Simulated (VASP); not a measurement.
# MgZn4O (P-3m1) in VASP: further runs, part 2 of 2

VASP 6.6.1. The steps go on from the part before.

## Step 4: Single point, PBE

INCAR

```
PREC = Accurate
ENCUT = 600
EDIFF = 1E-6
ISMEAR = 0
SIGMA = 0.2
LREAL = False
LASPH = True
NELM = 120
ALGO = Normal
ISIF = 2
LWAVE = False
LCHARG = False
GGA = PE
NBANDS = 41
GGA_COMPAT = False
```

KPOINTS

```
Automatic mesh
0
Gamma
  4 4 3
```

POSCAR

```
MgZn4O
1.0
    4.0516101518     -0.0000000028      0.0000000000
   -2.0258050735      3.5087973191      0.0000000000
    0.0000000000      0.0000000000      9.0763175281
Mg Zn O
1 4 1
Direct
    0.0000000000      0.0000000000      0.5000000000
    0.3333333333      0.6666666667      0.3381616432
    0.6666666667      0.3333333333      0.6618383568
    0.0000000000      0.0000000000      0.1956710871
    0.0000000000      0.0000000000      0.8043289129
    0.0000000000      0.0000000000      0.0000000000
```

Potentials or basis: VASP PAW PBE potentials, release 64 (Mg_sv, Zn, O).

Command:

```sh
> cat potpaw_PBE.64/Mg_sv/POTCAR potpaw_PBE.64/Zn/POTCAR potpaw_PBE.64/O/POTCAR > POTCAR
> mpirun -np 1 vasp_std > vasp.out
```

OUTCAR:

```text
PREC = Accurate
   ENCUT = 600
   EDIFF = 1E-6
   ISMEAR = 0
   LREAL = False
   LASPH = True
   NELM = 120
   ISIF = 2
   GGA = PE

 ion  position               nearest neighbor table
   1  0.000  0.000  0.500-
   2  0.333  0.667  0.338-   4 2.67   4 2.67   4 2.67
   3  0.667  0.333  0.662-   5 2.67   5 2.67   5 2.67
   4  0.000  0.000  0.196-   6 1.78   2 2.67   2 2.67   2 2.67
   5  0.000  0.000  0.804-   6 1.78   3 2.67   3 2.67   3 2.67
   6  0.000  0.000  0.000-   4 1.78   5 1.78

  LATTYP: Found a hexagonal cell.
 ALAT       =     4.0516101518
 C/A-ratio  =     2.2401754335

  Lattice vectors:

 A1 = (   4.0516101518,  -0.0000000028,   0.0000000000)
 A2 = (  -2.0258050735,   3.5087973191,   0.0000000000)
 A3 = (   0.0000000000,   0.0000000000,   9.0763175281)

Analysis of symmetry for initial positions (statically):
=====================================================================
 Subroutine PRICEL returns:
 Original cell was already a primitive cell.

[... 161 lines left out ...]
 E-fermi :   0.4030     XC(G=0):  -8.8749

 val. band max:        0.3639207755   @ k =  -0.0000   0.2500   0.3333
 cond. band min:       0.4479694478   @ k =   0.2500   0.2500   0.3333
 fundamental gap:      0.0840486722
 Fermi energy:         0.4029801397

 k-point     1 :       0.0000    0.0000    0.0000
  band No.  band energies     occupation
      1     -75.5016      2.00000
      2     -42.2769      2.00000
      3     -42.2769      2.00000
      4     -42.2486      2.00000
      5     -17.1149      2.00000
      6      -7.5927      2.00000
[... 385 lines left out ...]
     40       7.4219      0.00000
     41       8.3361      0.00000

------------------------ aborting loop because EDIFF is reached ----------------------------------------

  FORCE on cell =-STRESS in cart. coord.  units (eV):
  Direction    XX          YY          ZZ          XY          YZ          ZX
  --------------------------------------------------------------------------------------
  -------------------------------------------------------------------------------------
  Total       -0.2845523     -0.2845523      0.6435720      0.0000000      0.0000000     -0.0000000
  in kB       -3.5332725     -3.5332725      7.9912020      0.0000000      0.0000000     -0.0000000
  external PRESSURE =       0.3082190 kB  Pullay stress =       0.0000000 kB

 VOLUME and BASIS-vectors are now :
 -----------------------------------------------------------------------------
  energy-cutoff  :      600.00
  volume of cell :      129.03
      direct lattice vectors                 reciprocal lattice vectors
     4.051610152 -0.000000003  0.000000000     0.246815454  0.142498969  0.000000000
    -2.025805073  3.508797319  0.000000000     0.000000000  0.284997938  0.000000000
     0.000000000  0.000000000  9.076317528     0.000000000  0.000000000  0.110176842

 POSITION                                       TOTAL-FORCE (eV/Angst)
 -----------------------------------------------------------------------------------
      0.00000      0.00000      4.53816        -0.000000      0.000000     -0.000000
      0.00000      2.33920      3.06926         0.000000     -0.000000     -0.055561
      2.02581      1.16960      6.00706        -0.000000      0.000000      0.055561
      0.00000      0.00000      1.77597         0.000000     -0.000000      0.153024
      0.00000      0.00000      7.30034        -0.000000      0.000000     -0.153024
      0.00000      0.00000      0.00000        -0.000000      0.000000     -0.000000
 -----------------------------------------------------------------------------------
    total drift:                                0.000000     -0.000000      0.000000

  FREE ENERGIE OF THE ION-ELECTRON SYSTEM (eV)
  ---------------------------------------------------
  free  energy   TOTEN  =       -11.1577205941 eV

  energy  without entropy=      -11.0763531768  energy(sigma->0) =      -11.11703689
```

stdout:

```text
POSCAR found type information on POSCAR MgZnO
 POSCAR found :  3 types and       6 ions
 scaLAPACK will be used
 LDA part: xc-table for (Slater+PW92), standard interpolation
 POSCAR, INCAR and KPOINTS ok, starting setup
 FFT: planning ... GRIDC
 FFT: planning ... GRID_SOFT
 FFT: planning ... GRID
 WAVECAR not read
 entering main loop
```

Run time: 62 s. Hardware: 1 thread of Intel Xeon Platinum 8375C at 2.90GHz (Ice Lake), shared host; peak memory 0.28 GiB.

Results:

| Property | Result |
| --- | --- |
| Free energy | -11.1577 eV |
| Pressure | 0.0 GPa |
| Largest force | 0.153 eV/Å |
| Band gap on the k mesh | zero (band 32 reaches 3.58 eV, above the bottom of band 33 at 0.32 eV) |

Forces in eV/Å, atoms in the order of the input:
```
Mg   0.000  0.000  0.000
Zn   0.000  0.000 -0.056
Zn   0.000  0.000  0.056
Zn   0.000  0.000  0.153
Zn   0.000  0.000 -0.153
O    0.000  0.000  0.000
```

Stress tensor (GPa, compression positive):
```
-0.35  0.00  0.00
 0.00 -0.35  0.00
 0.00  0.00  0.80
```

Caveat: the k points lie up to 0.45 Å⁻¹ apart; the cutoff is under 1.25 times the usual one of these potentials, so pressure, stress and relaxed cells hold a basis-set (Pulay) error.

## Step 5: The runs side by side

| task | potentials or basis | cell | cutoff (eV) | second run | gap on the mesh (eV) | pressure (GPa) | largest force (eV/Å) |
| --- | --- | --- | --- | --- | --- | --- | --- |
| single point | VASP PAW PBE potentials, release 64 (Mg, Zn, O) | a = 4.052, b = 4.052, c = 9.076 Å, angles 90.0, 90.0, 120.0°, 6 atoms | 520 | - | none | 0.1 | 0.16 |
| relaxation of cell and atoms | VASP PAW PBE potentials, release 64 (Mg, Zn, O) | relaxed from a = 4.244, b = 4.244, c = 6.399 Å, angles 90.0, 90.0, 120.0°, 6 atoms | 600 | - | none | 0.1 | 0.08 |
| single point | VASP PAW PBE potentials, release 64 (Mg_sv, Zn, O) | a = 4.052, b = 4.052, c = 9.076 Å, angles 90.0, 90.0, 120.0°, 6 atoms | 600 | valence_matched | none | 0.0 | 0.15 |

Alike in all rows: level PBE; no spin polarisation; k mesh 4 × 4 × 3; smearing gaussian 0.2 eV.

Caveats: all runs use coarse meshes; the relaxation stopped at a loose force limit of 0.08 eV/Å, so its end isn't a converged minimum (some runs); the cutoff is under 1.25 times the usual one of these potentials, so pressure, stress and relaxed cells hold a basis-set (Pulay) error (some runs).

Total energies depend on the potentials used, so only differences within one code and one set of settings carry meaning.

The «fundamental gap» in VASP's log is the distance between the sampled levels on either side of the Fermi energy, which even a metal has on a finite mesh.

A second look at the settings:

There is a fault in the input of one of the VASP runs behind these results (MgZn4O, PBE, 4×4×3 mesh, Mg_sv). ENCUT = 600 eV leaves little margin over the default cutoff (ENMAX) of the Mg_sv potential. An incomplete basis shows most in the stress, where it acts as a false pressure (Pulay stress), and so also in a relaxed cell. The usual choice for stresses is about 1.3 times the largest ENMAX.

So the calculation was run again with this line in the INCAR, all else as before:

```
ENCUT = 650
```

|  | first run | second run |
| --- | --- | --- |
| pressure (GPa) | 0.03 | -0.02 |
| largest force on an atom (eV/Å) | 0.153 | 0.152 |

Here the changes are small in absolute terms, which could only be known by checking.

Both runs used VASP 6.6.1, the later one in a build with local bug fixes that don't change this comparison. The second took 62 s on one core of an Intel Xeon 6975P-C, on a shared host.
